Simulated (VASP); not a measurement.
Here is a VASP 6.6.1 calculation.

INCAR

```
SYSTEM = SiGe3
PREC = Accurate ; ENCUT = 600
EDIFF = 1E-6 ; ISMEAR = 0
SIGMA = 0.1 ; LREAL = .False.
LASPH = .True. ; NELM = 60
ALGO = Normal ; ISIF = 3
LWAVE = .False. ; LCHARG = .False.
GGA = PE ; IBRION = 2
NSW = 90 ; EDIFFG = -0.04
```

Contents of KPOINTS:

```
regular mesh
0
Gamma
  6 6 2
  0 0 0
```

POSCAR

```
SiGe3
1.0
    2.9559021900      0.0000000000      0.0000000000
    0.0000000000      2.9559021900      0.0000000000
    0.0000000000      0.0000000000      8.3605539500
Si Ge
1 3
Direct
    0.5000000000      0.5000000000      0.5000000000
    0.0000000000      0.0000000000      0.7500000000
    0.5000000000      0.5000000000      0.0000000000
    0.0000000000      0.0000000000      0.2500000000
```

Potentials or basis: VASP PAW PBE potentials, release 64 (Si, Ge_d).

Command:

```console
$ cat potpaw_PBE.64/Si/POTCAR potpaw_PBE.64/Ge_d/POTCAR > POTCAR
$ mpirun -np 1 vasp_std > vasp.out
```

Q: What does it give for the space group after relaxing (to 0.1 Å)?

A: P4/mmm (No. 123).

Q: Predict the relaxed volume.

A: 18.55 Å³/atom.

Q: What does it give for the relaxed cell?

A: a = 2.935 Å, b = 2.935 Å, c = 8.613 Å, α = 90.00°, β = 90.00°, γ = 90.00°.

Final structure:
```
Si Ge
1.0
     2.93529    0.00000    0.00000
     0.00000    2.93529    0.00000
     0.00000    0.00000    8.61311
Si Ge
1 3
Cartesian
  1.4676 1.4676 4.3066
  0.0000 0.0000 6.2108
  1.4676 1.4676 0.0000
  0.0000 0.0000 2.4023
```

Caveat: the k points lie up to 0.36 Å⁻¹ apart in the final cell; the highest band isn't always empty, so the run may have too few bands.

Timing: the PBE cell relaxation behind this (4 atoms in its input) took 2.8 min of wall time on one MPI rank of Intel Xeon 6975P-C (Granite Rapids). The host was shared with other jobs.

Follow-up:

There is a warning in the output of the VASP run above:

```
Your highest band is occupied at some k-points! Unless you are
performing a calculation for an insulator or semiconductor, without
unoccupied bands, you have included TOO FEW BANDS!! Please increase
the parameter NBANDS in file INCAR to ensure that the highest band
is unoccupied at all k-points. It is always recommended to include
a few unoccupied bands to accelerate the convergence of
molecular-dynamics runs (even for insulators or semiconductors),
since the presence of unoccupied bands improves wavefunction
prediction and helps to suppress 'band-crossings'.
```

With 27 bands the highest one wasn't always empty. A run without an empty band can't tell whether further states should be occupied, and if they should, its results are off.

So the calculation was run again with this line in the INCAR, and nothing else changed:

```
NBANDS = 38
```

The warning no longer appears.

|  | first run | second run |
| --- | --- | --- |
| relaxed volume per atom (Å³) | 18.55 | 18.64 |
| relaxed length of the first cell vector (Å) | 2.935 | 2.939 |
| relaxed length of the third cell vector (Å) | 8.613 | 8.635 |

Here the values hardly move, which could only be known by checking.

Both runs used VASP 6.6.1, the later one in a build with local bug fixes. The second took 5.8 min on one core of an Intel Xeon 6975P-C, on a shared host.
